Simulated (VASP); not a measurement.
## Germanium: GW quasiparticle gap

How does the gap of Germanium change from the starting functional to GW? The cell has space group Fd-3m. The start is a cell from a database of measured crystal structures.

Main program and level: VASP 6.6.1; r2SCAN; plane waves and PAW (Ge_d_GW), in the first sound run; inputs show where later runs differ.

### 1. Starting point

The structure is cubic, space group Fd-3m (No. 227). Conventional cell: a = 5.658 Å, b = 5.658 Å, c = 5.658 Å, α = 90.00°, β = 90.00°, γ = 90.00°. Nearest to Ge lie 4 Ge at 2.45 Å.

### 2. Empty bands

ALGO = Exact makes the empty bands from the converged ground state in one step. LOPTICS writes the k-derivatives of the orbitals (WAVEDER), which give the long-wavelength limit of the screening.

The input, INCAR:

```
SYSTEM = Ge
PREC = Accurate
ENCUT = 400
ISMEAR = 0
SIGMA = 0.01
LREAL = .FALSE.
METAGGA = R2SCAN
LASPH = .TRUE.
NBANDS = 80
ALGO = Exact
NELM = 1
LWAVE = .TRUE.
LCHARG = .FALSE.
LOPTICS = .TRUE.
NEDOS = 1000
CSHIFT = 0.1
```

The input, POSCAR:

```
Ge
1.0
    0.0000000000      2.8289100000      2.8289100000
    2.8289100000      0.0000000000      2.8289100000
    2.8289100000      2.8289100000      0.0000000000
Ge
2
Direct
    0.7500000000      0.7500000000      0.7500000000
    0.5000000000      0.5000000000      0.5000000000
```

The input, KPOINTS:

```
Automatic mesh
0
Gamma
4 4 4
0 0 0
```

The projector-augmented-wave data sets are Ge_d_GW (PBE family, release 64).

The run is started by

```console
> mpirun -np 8 vasp_std
```

Output:

```text
[banner, memory and clock lines left out]
running    8 mpi-ranks, on    1 nodes
 distrk:  each k-point on    8 cores,    1 groups
 distr:  one band on    1 cores,    8 groups

 POSCAR found type information on POSCAR Ge
 POSCAR found :  1 types and       2 ions
|                                                                             |
|           W    W    AA    RRRRR   N    N  II  N    N   GGGG   !!!           |
|           W    W   A  A   R    R  NN   N  II  NN   N  G    G  !!!           |
|           W    W  A    A  R    R  N N  N  II  N N  N  G       !!!           |
|           W WW W  AAAAAA  RRRRR   N  N N  II  N  N N  G  GGG   !            |
|           WW  WW  A    A  R   R   N   NN  II  N   NN  G    G                |
|           W    W  A    A  R    R  N    N  II  N    N   GGGG   !!!           |
|                                                                             |
|     For optimal performance we recommend to set                             |
|       NCORE = 2 up to number-of-cores-per-socket                            |
|     NCORE specifies how many cores store one orbital (NPAR=cpu/NCORE).      |
|     This setting can greatly improve the performance of VASP for DFT.       |
|     The default, NCORE=1 might be grossly inefficient on modern             |
|     multi-core architectures or massively parallel machines. Do your [...]  |
|     Unfortunately you need to use the default for GW and RPA                |
|     calculations (for HF NCORE is supported but not extensively tested      |
|     yet).                                                                   |
|                                                                             |

|                                                                             |
|               ----> ADVICE to this user running VASP <----                  |
|                                                                             |
|     You enforced a specific xc type in the INCAR file but a different       |
|     [... a line on the potential file left out ...]
|     I HOPE YOU KNOW WHAT YOU ARE DOING!                                     |
|                                                                             |

 LDA part: xc-table for (None), standard interpolation
 found WAVECAR, reading the header
  number of bands has changed, file:    20 present:    80
  trying to continue reading WAVECAR, but it might fail
 POSCAR, INCAR and KPOINTS ok, starting setup
 FFT: planning ... GRIDC
 FFT: planning ... GRID_SOFT
 FFT: planning ... GRID
 reading WAVECAR
 random initialization beyond band           20
 the WAVECAR file was read successfully
 initial charge from wavefunction
 entering main loop
       N       E                     dE             d eps       ncg     rms          rms(c)
DIA:   1    -0.275048919213E+02   -0.27505E+02    0.00000E+00     0   0.000E+00
   1 F= -.27504892E+02 E0= -.27504892E+02  d E =-.120355E-35
 writing wavefunctions
 optical routines
 imaginary and real dielectric function
 direction            1
 direction            2
 direction            3
```

Run time: 8.8 s. Hardware: 8 MPI ranks of Intel Xeon Platinum 8375C at 2.90GHz (Ice Lake), shared host; peak memory 1.1 GiB; 64 s of CPU time.

Lines that name or quote the potential files are left out of all logs, and their timing lines are given in words.

Parts of OUTCAR (step 2):

```text
ion  position               nearest neighbor table
   1  0.750  0.750  0.750-   2 2.45   2 2.45   2 2.45   2 2.45
   2  0.500  0.500  0.500-   1 2.45   1 2.45   1 2.45   1 2.45

  LATTYP: Found a face centered cubic cell.
 ALAT       =     5.6578200000

 Subroutine GETGRP returns: Found 48 space group operations
 (whereof 24 operations were pure point group operations)

The static configuration has the point symmetry T_d .
 The point group associated with its full space group is O_h .

 Found      8 irreducible k-points:

   k-points           NKPTS =      8   k-points in BZ     NKDIM =      8   number of bands    NBANDS=     80

   dimension x,y,z NGX =    28 NGY =   28 NGZ =   28
   dimension x,y,z NGXF=    56 NGYF=   56 NGZF=   56

   ENCUT  =  400.0 eV  29.40 Ry    5.42 a.u.   6.52  6.52  6.52*2*pi/ulx,y,z

   NELECT =      28.0000    total number of electrons

 k-points in reciprocal lattice and weights: Automatic mesh
   0.00000000  0.00000000  0.00000000       0.016
   0.25000000  0.00000000  0.00000000       0.125
   0.50000000  0.00000000  0.00000000       0.062
   0.25000000  0.25000000  0.00000000       0.094
   0.50000000  0.25000000  0.00000000       0.375
  -0.25000000  0.25000000  0.00000000       0.188
   0.50000000  0.50000000  0.00000000       0.047
  -0.25000000  0.50000000  0.25000000       0.094

 average (electrostatic) potential at core
       1 -36.8525       2 -36.8525

 E-fermi :   2.8660

 k-point     1 :       0.0000    0.0000    0.0000
  band No.  band energies     occupation
    ...
     10     -22.4559      2.00000
     11     -10.5346      2.00000
     12       2.7795      2.00000
     13       2.7797      2.00000
     14       2.7798      2.00000
     15       3.2130      0.00000
     16       5.4851      0.00000
     17       5.4853      0.00000
     18       5.4853      0.00000
     19       9.8194      0.00000
    ...

 k-point     2 :       0.2500    0.0000    0.0000
  band No.  band energies     occupation
    ...
     10     -22.4380      2.00000
     11      -9.7548      2.00000
     12      -2.0611      2.00000
     13       1.8412      2.00000
     14       1.8414      2.00000
     15       3.7231      0.00000
     16       6.6379      0.00000
     17       6.6381      0.00000
     18       8.8758      0.00000
     19      11.3778      0.00000
    ...

 k-point     3 :       0.5000    0.0000    0.0000
  band No.  band energies     occupation
    ...
     10     -22.4321      2.00000
     11      -8.3373      2.00000
     12      -5.1019      2.00000
     13       1.2832      2.00000
     14       1.2834      2.00000
     15       3.2337      0.00000
     16       6.7762      0.00000
     17       6.7764      0.00000
     18      10.4044      0.00000
     19      13.9728      0.00000
    ...

  Total        0.0899969      0.0899969      0.0899969      0.0000000      0.0000000     -0.0000000
  in kB        3.1845704      3.1845704      3.1845704      0.0000000      0.0000000     -0.0000000
  external PRESSURE =       3.1845704 kB  Pullay stress =       0.0000000 kB

  energy-cutoff  :      400.00
  volume of cell :       45.28
      direct lattice vectors                 reciprocal lattice vectors
     0.000000000  2.828910000  2.828910000    -0.176746521  0.176746521  0.176746521
     2.828910000  0.000000000  2.828910000     0.176746521 -0.176746521  0.176746521
     2.828910000  2.828910000  0.000000000     0.176746521  0.176746521 -0.176746521

 POSITION                                       TOTAL-FORCE (eV/Angst)
 -----------------------------------------------------------------------------------
      4.24336      4.24336      4.24336         0.000000      0.000000      0.000000
      2.82891      2.82891      2.82891        -0.000000     -0.000000     -0.000000
 -----------------------------------------------------------------------------------
    total drift:                                0.000000      0.000000      0.000000

  FREE ENERGIE OF THE ION-ELECTRON SYSTEM (eV)
  ---------------------------------------------------
  free  energy   TOTEN  =       -27.5048919213 eV

  energy  without entropy=      -27.5048919213  energy(sigma->0) =      -27.50489192

 plasma frequency squared (from intraband transitions) (eV^2)
  --------------------------------------------------------------------------------------
       0.000      -0.000      -0.000
      -0.000       0.000       0.000
      -0.000       0.000       0.000

[... 3 further parts left out ...]
```

The gap is read on the k-mesh alone, so it is an upper bound where the band edges lie off the mesh. The PAW data sets were made with PBE, which is usual practice but a small mismatch for other functionals.

A gap read on the k-mesh alone can miss the band edges.

This step gave:

- gap on the k-mesh: 0.4332 eV
- least direct gap on the k-mesh: 0.4332 eV

WAVECAR now holds 80 bands for 28 electrons. Its independent-particle dielectric tensor has xx, yy, zz = 291.7, 291.7, 291.7 on this mesh, which isn't tested for convergence in mesh or bands and lacks local fields. A value this large is set by the few k points at the smallest gap, and it enters the screening of any GW step.

### 3. G0W0, ENCUTGW 80, bands in the sums 80

This step: G0W0 on r2SCAN; plane waves and PAW (Ge_d_GW) (VASP 6.6.1).

G0W0 keeps orbitals and screening fixed and shifts each of the lowest NBANDSGW levels once.

The input, INCAR:

```
SYSTEM = Ge
PREC = Accurate
ENCUT = 400
ISMEAR = 0
SIGMA = 0.01
LREAL = .FALSE.
METAGGA = R2SCAN
LASPH = .TRUE.
NBANDS = 80
ALGO = EVGW0
NELMGW = 1
ENCUTGW = 80
NOMEGA = 64
PRECFOCK = Fast
NBANDSGW = 24
LWAVE = .FALSE.
LCHARG = .FALSE.
```

POSCAR is that of step 2.

KPOINTS is that of step 2.

The run is started by

```console
> mpirun -np 8 vasp_std
```

Output:

```text
[banner, memory and clock lines left out]
running    8 mpi-ranks, on    1 nodes
 distrk:  each k-point on    8 cores,    1 groups
 distr:  one band on    1 cores,    8 groups

 POSCAR found type information on POSCAR Ge
 POSCAR found :  1 types and       2 ions
 [... a notice as in an earlier step ...]

 [... a notice as in an earlier step ...]

|                                                                             |
|           W    W    AA    RRRRR   N    N  II  N    N   GGGG   !!!           |
|           W    W   A  A   R    R  NN   N  II  NN   N  G    G  !!!           |
|           W    W  A    A  R    R  N N  N  II  N N  N  G       !!!           |
|           W WW W  AAAAAA  RRRRR   N  N N  II  N  N N  G  GGG   !            |
|           WW  WW  A    A  R   R   N   NN  II  N   NN  G    G                |
|           W    W  A    A  R    R  N    N  II  N    N   GGGG   !!!           |
|                                                                             |
|     The default for ENCUTGWSOFT is different in this version of VASP.       |
|     please manually set ENCUTGWSOFT =80 in the INCAR file.                  |
|                                                                             |

 LDA part: xc-table for (None), standard interpolation
 found WAVECAR, reading the header
 POSCAR, INCAR and KPOINTS ok, starting setup
 FFT: planning ... GRIDC
 FFT: planning ... GRID_SOFT
 FFT: planning ... GRID
 reading WAVECAR
 the WAVECAR file was read successfully
 initial charge from wavefunction
 available memory per node:     88.28 GB, setting MAXMEM to     90398

 The Fermi energy was updated, please check that it is located mid-gap
 values below the HOMO (VB) or above the LUMO (CB) will cause erroneous energies
 E-fermi :   2.9964

 calculate exact exchange contribution
 the WAVEDER file was read successfully
|                                                                             |
|           W    W    AA    RRRRR   N    N  II  N    N   GGGG   !!!           |
|           W    W   A  A   R    R  NN   N  II  NN   N  G    G  !!!           |
|           W    W  A    A  R    R  N N  N  II  N N  N  G       !!!           |
|           W WW W  AAAAAA  RRRRR   N  N N  II  N  N N  G  GGG   !            |
|           WW  WW  A    A  R   R   N   NN  II  N   NN  G    G                |
|           W    W  A    A  R    R  N    N  II  N    N   GGGG   !!!           |
|                                                                             |
|     Automatic setting of frequency mesh for GW failed. Frequency mesh       |
|     properly not suitable for determining QP energies. Consider             |
|     increasing number of kpoints.                                           |
|                                                                             |

energies w=
    0.000    0.000    0.288    0.000    0.576    0.000    0.862    0.000
    1.147    0.000    1.429    0.000    1.707    0.000    1.983    0.000
    2.255    0.000    2.524    0.000    2.788    0.000    3.049    0.000
    3.306    0.000    3.560    0.000    3.811    0.000    4.059    0.000
    4.304    0.000    4.547    0.000    4.788    0.000    5.028    0.000
    5.268    0.000    5.507    0.000    5.746    0.000    5.986    0.000
    6.228    0.000    6.473    0.000    6.720    0.000    6.970    0.000
    7.225    0.000    7.486    0.000    7.753    0.000    8.027    0.000
    8.310    0.000    8.603    0.000    8.907    0.000    9.224    0.000
    9.556    0.000    9.904    0.000   10.272    0.000   10.662    0.000
   11.078    0.000   11.522    0.000   12.000    0.000   12.518    0.000
   13.080    0.000   13.696    0.000   14.375    0.000   15.129    0.000
   15.971    0.000   16.922    0.000   18.005    0.000   19.250    0.000
   20.701    0.000   22.412    0.000   24.463    0.000   26.966    0.000
   30.088    0.000   34.091    0.000   39.402    0.000   46.779    0.000
   57.700    0.000   75.486    0.000  109.476    0.000  199.997    0.000
 responsefunction array rank=      80
 LDA part: xc-table for (None), standard interpolation

 min. memory requirement per mpi rank     71.8 MB, per node    574.2 MB

 allocating   8 responsefunctions rank=    80
 shmem allocating  64 responsefunctions rank=    80
 response function shared by NCSHMEM nodes    1
 Doing            8  frequencies on each core in blocks of           64
NQ=   1    0.0000    0.0000    0.0000,
|.........|.........|.........|.........|.........|.........|.........|.........
 performed        148000 updates of chi_q(r,r)
[... 23 lines left out ...]
 performed       1737000 updates of chi_q(r,r)
 total number of BLAS operations         76.09 Gflops
NQ=   8   -0.2500    0.5000    0.2500,
|.........|.........|.........|.........|.........|.........|.........|.........
 performed       1985000 updates of chi_q(r,r)
 total number of BLAS operations         85.30 Gflops
 resolving degeneracies of screened two electron integrals

 calculate QP shifts <psi_nk| G(iteration)W_0 |psi_nk>: iteration 1
 entering main loop
```

Elapsed: 27 s, on 8 MPI ranks; peak memory 1.1 GiB; 3.5 min of CPU time.

Parts of OUTCAR (step 3):

```text
 Found      8 irreducible k-points:

   k-points           NKPTS =      8   k-points in BZ     NKDIM =     64   number of bands    NBANDS=     80

   NELECT =      28.0000    total number of electrons

 E-fermi :   2.9964

 QP shifts <psi_nk| G(iteration)W_0 |psi_nk>: iteration 1
 for sc-GW calculations column KS-energies equals QP-energies in previous step
 and V_xc(KS)=  KS-energies - (<T + V_ion + V_H > + <T+V_H+V_ion>^1  + <V_x>^1)
 k-point   1 :       0.0000    0.0000    0.0000
  band No.  KS-energies  QP-energies   sigma(KS)   V_xc(KS)     V^pw_x(r,r')   Z            occupation Imag(sigma)
    ...
     11     -10.5346     -10.3762     -11.6303     -11.8631     -17.8911       0.6801       2.0000       0.9465
     12       2.7797       2.7250     -12.2399     -12.1702     -13.4010       0.7858       2.0000       0.0665
     13       2.7797       2.7250     -12.2399     -12.1702     -13.4010       0.7858       2.0000       0.0665
     14       2.7797       2.7250     -12.2399     -12.1702     -13.4010       0.7858       2.0000       0.0665
     15       3.2130       3.9212     -11.5829     -12.4944      -7.9690       0.7770       0.0000      -0.0624
     16       5.4852       5.7569     -10.2698     -10.6211      -6.3150       0.7735       0.0000      -0.0945
     17       5.4852       5.7569     -10.2698     -10.6211      -6.3150       0.7735       0.0000      -0.0945
     18       5.4852       5.7569     -10.2698     -10.6211      -6.3150       0.7735       0.0000      -0.0945
    ...

 k-point   2 :       0.2500    0.0000    0.0000
  band No.  KS-energies  QP-energies   sigma(KS)   V_xc(KS)     V^pw_x(r,r')   Z            occupation Imag(sigma)
    ...
     11      -9.7548      -9.6040     -11.7183     -11.9376     -17.6857       0.6876       2.0000       0.8829
     12      -2.0611      -2.0239     -11.8004     -11.8502     -14.3490       0.7460       2.0000       0.1731
     13       1.8413       1.7847     -11.9160     -11.8431     -13.2477       0.7767       2.0000       0.0726
     14       1.8413       1.7847     -11.9160     -11.8431     -13.2477       0.7767       2.0000       0.0726
     15       3.7231       4.1091     -10.4933     -10.9864      -6.8197       0.7826       0.0000      -0.0712
     16       6.6380       6.8726     -10.3758     -10.6808      -6.1454       0.7695       0.0000      -0.1202
     17       6.6380       6.8726     -10.3758     -10.6808      -6.1454       0.7695       0.0000      -0.1202
     18       8.8758       9.1111     -10.6057     -10.9134      -5.8477       0.7646       0.0000      -0.2040
    ...

 k-point   3 :       0.5000    0.0000    0.0000
  band No.  KS-energies  QP-energies   sigma(KS)   V_xc(KS)     V^pw_x(r,r')   Z            occupation Imag(sigma)
    ...
     11      -8.3373      -8.2002     -12.0573     -12.2518     -17.4569       0.7045       2.0000       0.7312
     12      -5.1019      -5.0772     -11.3482     -11.3824     -15.3254       0.7205       2.0000       0.4131
     13       1.2833       1.2155     -11.8626     -11.7746     -13.4308       0.7703       2.0000       0.0822
     14       1.2833       1.2155     -11.8626     -11.7746     -13.4308       0.7703       2.0000       0.0822
     15       3.2337       3.5873     -10.4313     -10.8813      -6.8673       0.7859       0.0000      -0.0687
     16       6.7763       6.9206      -9.9474     -10.1341      -5.6231       0.7728       0.0000      -0.1258
     17       6.7763       6.9206      -9.9474     -10.1341      -5.6231       0.7728       0.0000      -0.1258
     18      10.4044      10.0001      -7.6460      -7.1292      -2.4226       0.7823       0.0000      -0.2851
    ...

[... 8 parts as in an earlier step ...]

[... 5 further parts left out ...]
```

Numbers from this step:

```yaml
quasiparticle_gap_on_the_mesh: 0.8623 eV
smallest_direct_quasiparticle_gap_on_the_mesh: 1.196 eV
gap_of_the_starting_orbitals_on_the_mesh: 0.4333 eV
```

GW takes the gap from 0.433 to 0.862 eV. The band edges change places after GW: the least gap now runs from band 12 at Γ to band 15 at (0.5, 0, 0), while the states that bound the starting gap (band 12 at Γ, band 15 at Γ) lie 1.196 eV apart. Spin-orbit coupling is left out. The value holds for 80 bands, ENCUTGW = 80 eV and this mesh, and isn't shown to be converged in them. VASP warns that the automatic setting of its frequency mesh failed and advises more k points, so the value is in doubt.

### Following up the warning on the frequency grid

The log of the run of step 3 holds a warning that should have been acted on:

```text
|     Automatic setting of frequency mesh for GW failed. Frequency mesh       |
|     properly not suitable for determining QP energies. Consider             |
|     increasing number of kpoints.                                           |
```

With NOMEGA = 64 and the range left to VASP, the grid reaches 200 eV, and near 10 eV its points lie 0.37 eV apart. Its first step, 0.29 eV, is too large beside a starting gap of 0.43 eV. The warning suggests more k points, but the grid itself can be refined on the same mesh. A coarse grid also brings a wide broadening, because the default CSHIFT goes as OMEGAMAX/NOMEGA, and that shifts the quasiparticle levels.

The rerun takes more frequencies, sets the end of the grid's dense part (OMEGAMAX), and fixes CSHIFT so that grid and broadening can be tested one at a time. After a fresh ground state and empty bands, the GW step runs with these changes:

```diff
-NOMEGA = 64
+NOMEGA = 384
+MAXMEM = 1400
+OMEGAMAX = 30
+CSHIFT = 0.2
```

MAXMEM only caps each rank's memory. Started by `mpirun -np 8 vasp_std`, it gives these band edges in OUTCAR:

```text
 k-point   1 :       0.0000    0.0000    0.0000
  band No.  KS-energies  QP-energies   sigma(KS)   V_xc(KS)     V^pw_x(r,r')   Z            occupation Imag(sigma)
    ...
     14       2.7797       2.7444     -12.2157     -12.1702     -13.4010       0.7775       2.0000       0.0247
    ...
 k-point   3 :       0.5000    0.0000    0.0000
  band No.  KS-energies  QP-energies   sigma(KS)   V_xc(KS)     V^pw_x(r,r')   Z            occupation Imag(sigma)
    ...
     15       3.2337       3.5812     -10.4352     -10.8813      -6.8673       0.7791       0.0000      -0.0400
```

All runs of the test:

| run | NOMEGA | OMEGAMAX (eV) | CSHIFT (eV) | spacing near 10 eV (eV) | grid warning | gap (eV) | wall time |
| --- | --- | --- | --- | --- | --- | --- | --- |
| first run | 64 | default | default | 0.37 | yes | 0.862 | 27 s |
| the same again | 64 | default | default | 0.37 | yes | 0.862 | 4.1 min |
| test | 192 | 30 | 0.4 | 0.16 | no | 0.857 | 3.9 min |
| test | 192 | 30 | 0.2 | 0.16 | no | 0.839 | 3.7 min |
| rerun | 384 | 30 | 0.2 | 0.15 | no | 0.837 | 4 min |

Doubling the grid from 192 to 384 points moves the gap by 2 meV, and the warning is gone. By the logs the larger grid is hardly any finer near 10 eV, so it doesn't test the spacing there. Halving the broadening from 0.4 to 0.2 eV moves it by 19 meV. Apart from that spacing, the frequency integration is now good to about 0.02 eV. Differences are taken before rounding. The first run was on 8 MPI ranks of Intel Xeon Platinum 8375C at 2.90GHz (Ice Lake), shared host. The new runs used another build of VASP 6.6.1, on 8 MPI ranks of AMD EPYC (Zen 4) in a virtual machine, shared host.

The gap goes from 0.862 to 0.837 eV. So the coarse grid happened to matter little here, which only the rerun could show. The reruns keep the bands, response cutoff and k mesh of the first, so they say nothing about convergence in those.

[end of part 1 of 4]

[Lines on the potential files, build, host, timing and source positions are cut from VASP's logs without a mark.]

[Logs are printed without paths, hosts, clocks, repeated set-up lines and the standing remarks that a program may print on its own settings, such as how far it seeks lower states.]

[Hosts, paths, dates, database ids (printed as entryN), source tags and the programs' standing remarks are cut or masked in the printed files.]

[Pressures printed for these runs are not shown converged in the cutoff: they can be off by several GPa and have the wrong sign.]
